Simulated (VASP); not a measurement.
P:

```
CELL_PARAMETERS angstrom
2.78186 0.00000 0.00000
-1.39093 2.40916 0.00000
0.00000 0.00000 9.08555
ATOMIC_POSITIONS crystal
P 0.00000 0.00000 0.00000
P 0.00000 0.00000 0.50000
P 0.33333 0.66667 0.25000
P 0.66667 0.33333 0.75000
```

This isn't the form of P at room conditions, which is orthorhombic.

```yaml
Program: VASP 6.6.1
Task: relaxation of cell and atoms
Functional: RPBE
Potentials_or_basis: VASP PAW PBE potentials, release 64 (P)
Cutoff: 600 eV
k_mesh: 13 × 13 × 4
Occupations: fermi-dirac, width 0.1 eV
Spin: no spin polarisation
```

At the start: pressure -2.8 GPa; volume 15.22 Å³/atom.

Question: Where does the relaxation end?

Answer: Over 19 steps the energy falls by 30.7 meV/atom and the volume is 14.88 Å³/atom (-2.3 %); space group P6_3/mmc (No. 194, to 0.1 Å) before and after.

Step by step:
| step | energy change (eV) | largest force (eV/Å) | pressure (GPa) | volume (Å³) |
| --- | --- | --- | --- | --- |
| 1 | 0.0000 | 0.0000 | -2.79 | 60.89 |
| 2 | -0.0235 | 0.0000 | 0.35 | 58.58 |
| 3 | -0.0235 | 0.0000 | 0.43 | 58.53 |
| 4 | -0.0338 | 0.0000 | 0.58 | 58.39 |
| 5 | -0.0710 | 0.0000 | 1.30 | 57.94 |
| 6 | -0.0832 | 0.0000 | 4.63 | 56.83 |
| 7 | -0.0998 | 0.0000 | 3.05 | 57.29 |
| 8 | -0.1051 | 0.0000 | 2.83 | 57.52 |
| 9 | -0.1123 | 0.0000 | 2.32 | 58.05 |
| 10 | -0.1100 | 0.0000 | 1.35 | 59.11 |
| 11 | -0.1142 | 0.0000 | 1.97 | 58.41 |
| 12 | -0.1144 | 0.0000 | 1.78 | 58.61 |
| 13 | -0.1183 | 0.0000 | 1.26 | 58.89 |
| 14 | -0.1225 | 0.0000 | 0.01 | 59.59 |
| 15 | -0.1225 | 0.0000 | -0.09 | 59.66 |
| 16 | -0.1225 | 0.0000 | -0.12 | 59.68 |
| 17 | -0.1226 | 0.0000 | -0.11 | 59.66 |
| 18 | -0.1227 | 0.0000 | -0.08 | 59.61 |
| 19 | -0.1227 | 0.0000 | -0.01 | 59.51 |

Final structure:
```xyz
4
Lattice="2.6349 0.0000 0.0000 -1.3174 2.2819 0.0000 0.0000 0.0000 9.8984" Properties=species:S:1:pos:R:3 pbc="T T T"
P     0.0000    0.0000    0.0000
P     0.0000    0.0000    4.9492
P     0.0000    1.5213    2.4746
P     1.3174    0.7606    7.4238
```

Caveat: the highest band isn't always empty, so the run may have too few bands; the PAW data sets were made with another functional, which shifts forces and pressure a little.

Run time: the RPBE cell relaxation behind this (4 atoms in its input) took 12 min (wall time) on one MPI rank of Intel Xeon 8259CL. Command: `mpirun -np 1 vasp_std > vasp.out`. The host was shared with other jobs.

Follow-up:

The output of the VASP run above holds a warning:

```
Your highest band is occupied at some k-points! Unless you are
performing a calculation for an insulator or semiconductor, without
unoccupied bands, you have included TOO FEW BANDS!! Please increase
the parameter NBANDS in file INCAR to ensure that the highest band
is unoccupied at all k-points. It is always recommended to include
a few unoccupied bands to accelerate the convergence of
molecular-dynamics runs (even for insulators or semiconductors),
since the presence of unoccupied bands improves wavefunction
prediction and helps to suppress 'band-crossings'.
```

With 14 bands the highest one wasn't always empty. A run without an empty band can't tell whether further states should be occupied, and if they should, its results are off.

The run was repeated with this line in the INCAR, all else as before:

```
NBANDS = 20
```

The warning no longer appears.

|  | first run | second run |
| --- | --- | --- |
| relaxed volume per atom (Å³) | 14.88 | 14.88 |
| relaxed length of the first cell vector (Å) | 2.635 | 2.635 |
| relaxed length of the third cell vector (Å) | 9.898 | 9.898 |

Here the values hardly move, which could only be known by checking.

Both runs used VASP 6.6.1, the later one in a build with local bug fixes. The second took 6.5 min on one core of an Intel Xeon 6975P-C, on a shared host.
